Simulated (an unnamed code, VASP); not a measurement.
# ZnSe (Stilleite): VASP beside the unnamed code

Wanted: the spread between two codes on one cell, functional and k mesh. The cell is taken from a series of runs on this material, whose earlier steps may have relaxed, scaled, displaced or heated it; both programs get it as it stands.

Program: the unnamed code. Level of theory: plane waves, with VASP 6.6.1 beside it; dielectric response at r2SCAN. Results are calculated unless marked as measured.

**1. The structure**

It takes space group F-43m (No. 216, cubic). Conventional cell: a = 5.668 Å, b = 5.668 Å, c = 5.668 Å, α = 90.00°, β = 90.00°, γ = 90.00°. Nearest to Se lie 4 Zn at 2.45 Å. Zn has 4 Se at 2.45 Å nearest. Farther neighbours and most contacts between anions are not listed.

As a file:

```cif
data_structure
_symmetry_space_group_name_H-M 'P 1'
_symmetry_Int_Tables_number 1
_cell_length_a 4.0076
_cell_length_b 4.0076
_cell_length_c 4.0076
_cell_angle_alpha 60.000
_cell_angle_beta 60.000
_cell_angle_gamma 60.000
_cell_volume 45.51
loop_
_atom_site_label
_atom_site_type_symbol
_atom_site_fract_x
_atom_site_fract_y
_atom_site_fract_z
_atom_site_occupancy
Se1 Se 0.75000 0.75000 0.75000 1
Zn2 Zn 0.00000 0.00000 0.00000 1
```

**2. VASP: dielectric response, r2SCAN**

The response to a field tests empty states and converges slowly with the mesh.

Lines of VASP's logs that name or quote its potential files are left out.

File INCAR:

```
SYSTEM = ZnSe
PREC = Accurate
ENCUT = 440
EDIFF = 1E-08
NELM = 120
ISMEAR = 0
SIGMA = 0.01
LREAL = .FALSE.
ALGO = Normal
METAGGA = R2SCAN
LASPH = .TRUE.
NBANDS = 15
LORBIT = 11
LWAVE = .FALSE.
LCHARG = .FALSE.
ISIF = 2
LCALCEPS = .TRUE.
LPEAD = .TRUE.
GGA_COMPAT = .FALSE.
EFERMI = MIDGAP
LMIXTAU = .TRUE.
KPAR = 2
```

File POSCAR:

```
ZnSe
1.0
    0.0000000000      2.8338000000      2.8338000000
    2.8338000000      0.0000000000      2.8338000000
    2.8338000000      2.8338000000      0.0000000000
Se Zn
1 1
Direct
    0.7500000000      0.7500000000      0.7500000000
    0.0000000000      0.0000000000      0.0000000000
```

File KPOINTS:

```
Automatic mesh
0
Gamma
7 7 7
0 0 0
```

Potentials, in the order of the species: Se and Zn (PBE family, release 64).

Run with:

```console
> mpirun -np 2 vasp_std
```

Numbers of over 12 decimals in the logs are rounded to 6 here.

The log of the run:

```text
[banner, memory and clock lines left out]
running    2 mpi-ranks, on    1 nodes
 distrk:  each k-point on    1 cores,    2 groups
 distr:  one band on    1 cores,    1 groups

 POSCAR found type information on POSCAR SeZn
 POSCAR found :  2 types and       2 ions
|                                                                             |
|               ----> ADVICE to this user running VASP <----                  |
|                                                                             |
|     You enforced a specific xc type in the INCAR file but a different       |
|     [... a line on the potential file left out ...]
|     I HOPE YOU KNOW WHAT YOU ARE DOING!                                     |
|                                                                             |

 LDA part: xc-table for (None), standard interpolation
 POSCAR, INCAR and KPOINTS ok, starting setup
 FFT: planning ... GRIDC
 FFT: planning ... GRID_SOFT
 FFT: planning ... GRID
 WAVECAR not read
 entering main loop
       N       E                     dE             d eps       ncg     rms          rms(c)
DAV:   1     0.598478279209E+02    0.59848E+02   -0.82469E+03   600   0.124E+03
DAV:   2    -0.228130521240E+02   -0.82661E+02   -0.78052E+02   670   0.243E+02
DAV:   3    -0.276490029144E+02   -0.48360E+01   -0.48180E+01   663   0.609E+01
DAV:   4    -0.276857280578E+02   -0.36725E-01   -0.36719E-01   761   0.576E+00
DAV:   5    -0.276858775782E+02   -0.14952E-03   -0.14952E-03   705   0.327E-01    0.502E+00
DAV:   6    -0.248577303605E+02    0.28281E+01   -0.16012E+00   642   0.363E+01    0.486E+00
DAV:   7    -0.248209521888E+02    0.36778E-01   -0.43666E-01   607   0.120E+01    0.216E+00
DAV:   8    -0.248634736124E+02   -0.42521E-01   -0.15426E-01   600   0.379E+00    0.595E-01
DAV:   9    -0.248341991471E+02    0.29274E-01   -0.15182E-01   600   0.331E+00    0.257E-01
DAV:  10    -0.249025703105E+02   -0.68371E-01   -0.49157E-02   600   0.187E+00    0.103E-01
DAV:  11    -0.249043097792E+02   -0.17395E-02   -0.14530E-03   754   0.407E-01    0.633E-02
DAV:  12    -0.249037158032E+02    0.59398E-03   -0.47098E-04   600   0.265E-01    0.282E-02
DAV:  13    -0.249043437159E+02   -0.62791E-03   -0.48768E-04   600   0.236E-01    0.109E-02
DAV:  14    -0.249043676713E+02   -0.23955E-04   -0.43738E-05   628   0.670E-02    0.494E-03
DAV:  15    -0.249043827279E+02   -0.15057E-04   -0.55188E-06   834   0.468E-02    0.307E-03
DAV:  16    -0.249043804000E+02    0.23278E-05   -0.17323E-06   663   0.169E-02    0.287E-03
DAV:  17    -0.249043825472E+02   -0.21472E-05   -0.47715E-07   614   0.109E-02    0.104E-03
DAV:  18    -0.249043816831E+02    0.86408E-06   -0.12707E-07   677   0.659E-03    0.328E-04
DAV:  19    -0.249043822468E+02   -0.56364E-06   -0.30042E-08   656   0.185E-03    0.124E-04
DAV:  20    -0.249043821168E+02    0.12997E-06   -0.12180E-09   356   0.388E-04    0.810E-05
DAV:  21    -0.249043821414E+02   -0.24548E-07   -0.27699E-10   328   0.207E-04    0.390E-05
DAV:  22    -0.249043820998E+02    0.41604E-07   -0.20041E-10   335   0.195E-04    0.151E-05
DAV:  23    -0.249043821046E+02   -0.48569E-08   -0.36862E-11   328   0.705E-05
|                                                                             |
|           W    W    AA    RRRRR   N    N  II  N    N   GGGG   !!!           |
|           W    W   A  A   R    R  NN   N  II  NN   N  G    G  !!!           |
|           W    W  A    A  R    R  N N  N  II  N N  N  G       !!!           |
|           W WW W  AAAAAA  RRRRR   N  N N  II  N  N N  G  GGG   !            |
|           WW  WW  A    A  R   R   N   NN  II  N   NN  G    G                |
|           W    W  A    A  R    R  N    N  II  N    N   GGGG   !!!           |
|                                                                             |
|     One or more components of EFIELD_PEAD are too large for comfort. In     |
|     all probability, you are too near to the onset of Zener tunneling.      |
|                                                                             |
|          e |E dot A_1| =  0.00000 > 1/10, E_g/N_1 =  0.02666                |
|          e |E dot A_2| =  0.02834 > 1/10, E_g/N_2 =  0.02666                |
|          e |E dot A_3| =  0.02834 > 1/10, E_g/N_3 =  0.02666                |
|                                                                             |
|     Possible SOLUTIONS:                                                     |
|      ) Choose a smaller electric field.                                     |
|      ) Use a less dense grid of k-points.                                   |
|                                                                             |

[...]
N       E                     dE             d eps       ncg     rms          rms(c)
SDA:   1    -0.249043820858E+02   -0.21026E-04   -0.25628E-10  1500   0.641E-10   0.000E+00
DMP:   2    -0.249043821241E+02   -0.38355E-07   -0.61661E-11  1500   0.139E-10   0.399E-11
DMP:   3    -0.249043821256E+02   -0.14800E-08   -0.22120E-11  1500   0.501E-11   0.137E-11
 final diagonalization occupied
 p_tot=( -0.851E+01 -0.851E+01 -0.851E+01 )
       N       E                     dE             d eps       ncg     rms          rms(c)
 p_tot=( -0.851E+01 -0.851E+01 -0.851E+01 )
dp_tot=(  0.000E+00  0.000E+00  0.000E+00 )  diag[e(oo)]=(    ---    1.00000    ---   )
[...]
DMP:  12    -0.249043610523E+02   -0.44628E-07   -0.36739E-07  1500   0.566E-07   0.678E-07
 p_tot=( -0.851E+01 -0.850E+01 -0.851E+01 )
dp_tot=(  0.531E-05  0.133E-01  0.533E-05 )  diag[e(oo)]=(    ---    6.29412    ---   )
DMP:  13    -0.249043610790E+02   -0.26705E-07   -0.20336E-07  1500   0.295E-07   0.411E-07
 p_tot=( -0.851E+01 -0.850E+01 -0.851E+01 )
dp_tot=(  0.529E-05  0.133E-01  0.531E-05 )  diag[e(oo)]=(    ---    6.28714    ---   )
DMP:  14    -0.249043610942E+02   -0.15225E-07   -0.11308E-07  1500   0.162E-07   0.233E-07
 p_tot=( -0.851E+01 -0.850E+01 -0.851E+01 )
dp_tot=(  0.529E-05  0.133E-01  0.531E-05 )  diag[e(oo)]=(    ---    6.28476    ---   )
DMP:  15    -0.249043611031E+02   -0.88444E-08   -0.65224E-08  1500   0.902E-08   0.140E-07
 final diagonalization full
 p_tot=( -0.851E+01 -0.850E+01 -0.851E+01 )
dp_tot=(  0.529E-05  0.133E-01  0.531E-05 )  diag[e(oo)]=(    ---    6.28479    ---   )
|                                                                             |
|           W    W    AA    RRRRR   N    N  II  N    N   GGGG   !!!           |
|           W    W   A  A   R    R  NN   N  II  NN   N  G    G  !!!           |
|           W    W  A    A  R    R  N N  N  II  N N  N  G       !!!           |
|           W WW W  AAAAAA  RRRRR   N  N N  II  N  N N  G  GGG   !            |
|           WW  WW  A    A  R   R   N   NN  II  N   NN  G    G                |
|           W    W  A    A  R    R  N    N  II  N    N   GGGG   !!!           |
|                                                                             |
|     One or more components of EFIELD_PEAD are too large for comfort. In     |
|     all probability, you are too near to the onset of Zener tunneling.      |
|                                                                             |
|          e |E dot A_1| =  0.02834 > 1/10, E_g/N_1 =  0.02666                |
|          e |E dot A_2| =  0.02834 > 1/10, E_g/N_2 =  0.02666                |
|          e |E dot A_3| =  0.00000 > 1/10, E_g/N_3 =  0.02666                |
|                                                                             |
|     Possible SOLUTIONS:                                                     |
|      ) Choose a smaller electric field.                                     |
|      ) Use a less dense grid of k-points.                                   |
|                                                                             |

       N       E                     dE             d eps       ncg     rms          rms(c)
SDA:   1    -0.249043820064E+02   -0.20912E-04   -0.25056E-10  1500   0.626E-10   0.000E+00
DMP:   2    -0.249043819955E+02    0.10850E-07   -0.66271E-11  1500   0.127E-10   0.100E-10
DMP:   3    -0.249043819958E+02   -0.30218E-09   -0.21820E-11  1500   0.494E-11   0.134E-11
 final diagonalization occupied
 p_tot=( -0.851E+01 -0.851E+01 -0.851E+01 )
       N       E                     dE             d eps       ncg     rms          rms(c)
 p_tot=( -0.851E+01 -0.851E+01 -0.851E+01 )
dp_tot=(  0.000E+00  0.000E+00  0.000E+00 )  diag[e(oo)]=(    ---      ---    1.00000 )
SDA:   1    -0.249042944567E+02    0.87539E-04   -0.41573E-04  1500   0.104E-03   0.000E+00
 p_tot=( -0.851E+01 -0.851E+01 -0.851E+01 )
dp_tot=(  0.185E-05  0.185E-05  0.416E-02 )  diag[e(oo)]=(    ---      ---    2.65286 )
DMP:   2    -0.249043269281E+02   -0.32471E-04   -0.27320E-04  1500   0.380E-04   0.583E-04
 p_tot=( -0.851E+01 -0.851E+01 -0.850E+01 )
dp_tot=(  0.382E-05  0.382E-05  0.865E-02 )  diag[e(oo)]=(    ---      ---    4.43941 )
DMP:   3    -0.249043453081E+02   -0.18380E-04   -0.10875E-04  1500   0.149E-04   0.236E-04
 p_tot=( -0.851E+01 -0.851E+01 -0.850E+01 )
dp_tot=(  0.507E-05  0.508E-05  0.116E-01 )  diag[e(oo)]=(    ---      ---    5.59508 )
DMP:   4    -0.249043526158E+02   -0.73077E-05   -0.60165E-05  1500   0.102E-04   0.936E-05
 p_tot=( -0.851E+01 -0.851E+01 -0.850E+01 )
dp_tot=(  0.559E-05  0.560E-05  0.128E-01 )  diag[e(oo)]=(    ---      ---    6.08867 )
DMP:   5    -0.249043568731E+02   -0.42572E-05   -0.32409E-05  1500   0.485E-05   0.625E-05
 p_tot=( -0.851E+01 -0.851E+01 -0.850E+01 )
dp_tot=(  0.569E-05  0.570E-05  0.131E-01 )  diag[e(oo)]=(    ---      ---    6.21318 )
DMP:   6    -0.249043590258E+02   -0.21527E-05   -0.14000E-05  1500   0.212E-05   0.266E-05
 p_tot=( -0.851E+01 -0.851E+01 -0.850E+01 )
dp_tot=(  0.564E-05  0.565E-05  0.132E-01 )  diag[e(oo)]=(    ---      ---    6.23171 )
DMP:   7    -0.249043599252E+02   -0.89947E-06   -0.70081E-06  1500   0.124E-05   0.990E-06
 p_tot=( -0.851E+01 -0.851E+01 -0.850E+01 )
dp_tot=(  0.557E-05  0.559E-05  0.132E-01 )  diag[e(oo)]=(    ---      ---    6.25594 )
DMP:   8    -0.249043603953E+02   -0.47003E-06   -0.39582E-06  1500   0.681E-06   0.593E-06
 p_tot=( -0.851E+01 -0.851E+01 -0.850E+01 )
dp_tot=(  0.552E-05  0.553E-05  0.133E-01 )  diag[e(oo)]=(    ---      ---    6.29063 )
DMP:   9    -0.249043606622E+02   -0.26695E-06   -0.20725E-06  1500   0.340E-06   0.342E-06
 p_tot=( -0.851E+01 -0.851E+01 -0.850E+01 )
dp_tot=(  0.547E-05  0.548E-05  0.134E-01 )  diag[e(oo)]=(    ---      ---    6.31324 )
DMP:  10    -0.249043608011E+02   -0.13882E-06   -0.10990E-06  1500   0.183E-06   0.177E-06
 p_tot=( -0.851E+01 -0.851E+01 -0.850E+01 )
dp_tot=(  0.543E-05  0.544E-05  0.134E-01 )  diag[e(oo)]=(    ---      ---    6.31560 )
DMP:  11    -0.249043608762E+02   -0.75124E-07   -0.63123E-07  1500   0.104E-06   0.104E-06
 p_tot=( -0.851E+01 -0.851E+01 -0.850E+01 )
dp_tot=(  0.539E-05  0.540E-05  0.133E-01 )  diag[e(oo)]=(    ---      ---    6.30556 )
DMP:  12    -0.249043609208E+02   -0.44642E-07   -0.36739E-07  1500   0.566E-07   0.678E-07
 p_tot=( -0.851E+01 -0.851E+01 -0.850E+01 )
dp_tot=(  0.536E-05  0.537E-05  0.133E-01 )  diag[e(oo)]=(    ---      ---    6.29413 )
DMP:  13    -0.249043609475E+02   -0.26703E-07   -0.20336E-07  1500   0.295E-07   0.411E-07
 p_tot=( -0.851E+01 -0.851E+01 -0.850E+01 )
dp_tot=(  0.535E-05  0.535E-05  0.133E-01 )  diag[e(oo)]=(    ---      ---    6.28715 )
DMP:  14    -0.249043609627E+02   -0.15177E-07   -0.11308E-07  1500   0.162E-07   0.233E-07
 p_tot=( -0.851E+01 -0.851E+01 -0.850E+01 )
dp_tot=(  0.534E-05  0.534E-05  0.133E-01 )  diag[e(oo)]=(    ---      ---    6.28477 )
DMP:  15    -0.249043609715E+02   -0.88296E-08   -0.65223E-08  1500   0.902E-08   0.140E-07
 final diagonalization full
 p_tot=( -0.851E+01 -0.851E+01 -0.850E+01 )
dp_tot=(  0.534E-05  0.535E-05  0.133E-01 )  diag[e(oo)]=(    ---      ---    6.28480 )
   1 F= -.24904361E+02 E0= -.24904361E+02  d E =0.000000E+00
```

OUTCAR, selected parts (step 2):

```text
ion  position               nearest neighbor table
   1  0.750  0.750  0.750-   2 2.45   2 2.45   2 2.45   2 2.45
   2  0.000  0.000  0.000-   1 2.45   1 2.45   1 2.45   1 2.45

  LATTYP: Found a face centered cubic cell.
 ALAT       =     5.6676000000

 Subroutine GETGRP returns: Found 24 space group operations
 (whereof 24 operations were pure point group operations)

The static configuration has the point symmetry T_d .

 Found     20 irreducible k-points:

   k-points           NKPTS =     20   k-points in BZ     NKDIM =     20   number of bands    NBANDS=     15

   dimension x,y,z NGX =    28 NGY =   28 NGZ =   28
   dimension x,y,z NGXF=    56 NGYF=   56 NGZF=   56

   ENCUT  =  440.0 eV  32.34 Ry    5.69 a.u.   6.85  6.85  6.85*2*pi/ulx,y,z

   NELECT =      18.0000    total number of electrons

 k-points in reciprocal lattice and weights: Automatic mesh
   0.00000000  0.00000000  0.00000000       0.003
   0.14285714  0.00000000  0.00000000       0.023
   0.28571429  0.00000000  0.00000000       0.023
   0.42857143  0.00000000  0.00000000       0.023
   0.14285714  0.14285714  0.00000000       0.017
   0.28571429  0.14285714  0.00000000       0.070
   0.42857143  0.14285714  0.00000000       0.070
  -0.42857143  0.14285714  0.00000000       0.070
  -0.28571429  0.14285714  0.00000000       0.070
[...]
-0.42857143  0.42857143  0.14285714       0.070
  -0.28571429  0.42857143  0.14285714       0.070

 average (electrostatic) potential at core
       1 -60.4176       2 -42.6588

            Ionic dipole moment: p[ion]=(    -8.50140    -8.50140    -8.50140 ) |e| Angst

 Total electronic dipole moment: p[elc]=(    -0.00875    -0.00875     0.00454 ) |e| Angst

 MACROSCOPIC STATIC DIELECTRIC TENSOR (including local field effects)
 ------------------------------------------------------
           6.284783     0.000000     0.000000
           0.000000     6.284783     0.000000
          -0.000000    -0.000000     6.284783
 ------------------------------------------------------

 PIEZOELECTRIC TENSOR (including local field effects) (C/m^2)
          XX          YY          ZZ          XY          YZ          ZX
  --------------------------------------------------------------------------------
  x     0.00000    -0.00000    -0.00000     0.00000     0.68293    -0.00000
  y    -0.00000     0.00000    -0.00000     0.00000     0.00000     0.68293
  z    -0.00000    -0.00000     0.00000     0.68293    -0.00000    -0.00000

 BORN EFFECTIVE CHARGES (including local field effects) (in |e|, cummulative output)
 ---------------------------------------------------------------------------------
 ion    1
    1    -2.05482    -0.00000    -0.00000
    2    -0.00000    -2.05482     0.00000
    3     0.00000     0.00000    -2.05482
 ion    2
    1     2.05482     0.00000    -0.00000
    2     0.00000     2.05482     0.00000
    3    -0.00000     0.00000     2.05482

  Total       -0.0453100     -0.0453100     -0.0453100     -0.0000000      0.0000000      0.0000000
  in kB       -1.5950228     -1.5950228     -1.5950228     -0.0000000      0.0000000      0.0000000
  external PRESSURE =      -1.5950228 kB  Pullay stress =       0.0000000 kB

  energy-cutoff  :      440.00
  volume of cell :       45.51
      direct lattice vectors                 reciprocal lattice vectors
     0.000000000  2.833800000  2.833800000    -0.176441527  0.176441527  0.176441527
     2.833800000  0.000000000  2.833800000     0.176441527 -0.176441527  0.176441527
     2.833800000  2.833800000  0.000000000     0.176441527  0.176441527 -0.176441527

 POSITION                                       TOTAL-FORCE (eV/Angst)
 -----------------------------------------------------------------------------------
      4.25070      4.25070      4.25070        -0.000000     -0.000000     -0.000000
      0.00000      0.00000      0.00000         0.000000      0.000000      0.000000
 -----------------------------------------------------------------------------------
    total drift:                               -0.000000     -0.000000     -0.000000
```

The log warns that the applied field is near the limit of Zener tunnelling for this mesh, so the response is less certain.

**A check: the field's strength, and how tightly its response was converged**

The log of VASP's dielectric run in step 2 has this warning:

```text
 -----------------------------------------------------------------------------
|                                                                             |
|           W    W    AA    RRRRR   N    N  II  N    N   GGGG   !!!           |
|           W    W   A  A   R    R  NN   N  II  NN   N  G    G  !!!           |
|           W    W  A    A  R    R  N N  N  II  N N  N  G       !!!           |
|           W WW W  AAAAAA  RRRRR   N  N N  II  N  N N  G  GGG   !            |
|           WW  WW  A    A  R   R   N   NN  II  N   NN  G    G                |
|           W    W  A    A  R    R  N    N  II  N    N   GGGG   !!!           |
|                                                                             |
|     One or more components of EFIELD_PEAD are too large for comfort. In     |
|     all probability, you are too near to the onset of Zener tunneling.      |
|                                                                             |
|          e |E dot A_1| =  0.00000 > 1/10, E_g/N_1 =  0.02666                |
|          e |E dot A_2| =  0.02834 > 1/10, E_g/N_2 =  0.02666                |
|          e |E dot A_3| =  0.02834 > 1/10, E_g/N_3 =  0.02666                |
|                                                                             |
|     Possible SOLUTIONS:                                                     |
|      ) Choose a smaller electric field.                                     |
|      ) Use a less dense grid of k-points.                                   |
|                                                                             |
 -----------------------------------------------------------------------------
```

A finite field only has a stable state while its potential drop over the cells that the k mesh samples stays well below the gap. This field is past VASP's margin for that.

The rerun applies a weaker field. A weak field changes the energy so little that EDIFF has to be far tighter too. Changes to INCAR:

```diff
-EDIFF = 1E-08
+EDIFF = 1E-11
-NELM = 120
+NELM = 500
+EFIELD_PEAD = 0.002 0.002 0.002
```

VASP rounds the bands to 16 for these ranks. Before and after:

| run | field (eV/Å) | ε∞ xx | Born charge xx of the first Se (e) | Born charge xx of the first Zn (e) |
| --- | --- | --- | --- | --- |
| first run | 0.01 | 6.285 | -2.055 | 2.055 |
| tighter thresholds | 0.01 | 6.288 | -2.060 | 2.060 |
| test | 0.004 | 6.288 | -2.060 | 2.060 |
| rerun | 0.002 | 6.287 | -2.059 | 2.059 |

The last step of the series changes these results by at most 0.001 in ε∞ and 0.001 e, which is about how well the rerun is converged in this setting. The warning on the field is gone from the rerun's log. The first run was on 2 MPI ranks of Intel Xeon 6975P-C (Granite Rapids), shared host. The new runs used another build of VASP 6.6.1, on 4 MPI ranks of AMD EPYC (Zen 4) in a virtual machine, shared host.

The Born charge xx of the first Se goes from -2.055 to -2.059 e (+0.2 %) and the Born charge xx of the first Zn goes from 2.055 to 2.059 e (+0.2 %). The second row already has most of that change, so it comes mainly from how the first run was converged. The piezoelectric tensor changes by up to 0.6 % of its largest element. The other numbers above are still those of the first settings.

[end of part 1 of 2]

[Lines on the potential files, build, host, timing and source positions are cut from VASP's logs without a mark.]

[Logs are printed without paths, hosts, clocks, repeated set-up lines and the standing remarks that a program may print on its own settings, such as how far it seeks lower states.]

[Hosts, paths, dates, database ids (printed as entryN), source tags and the programs' standing remarks are cut or masked in the printed files.]
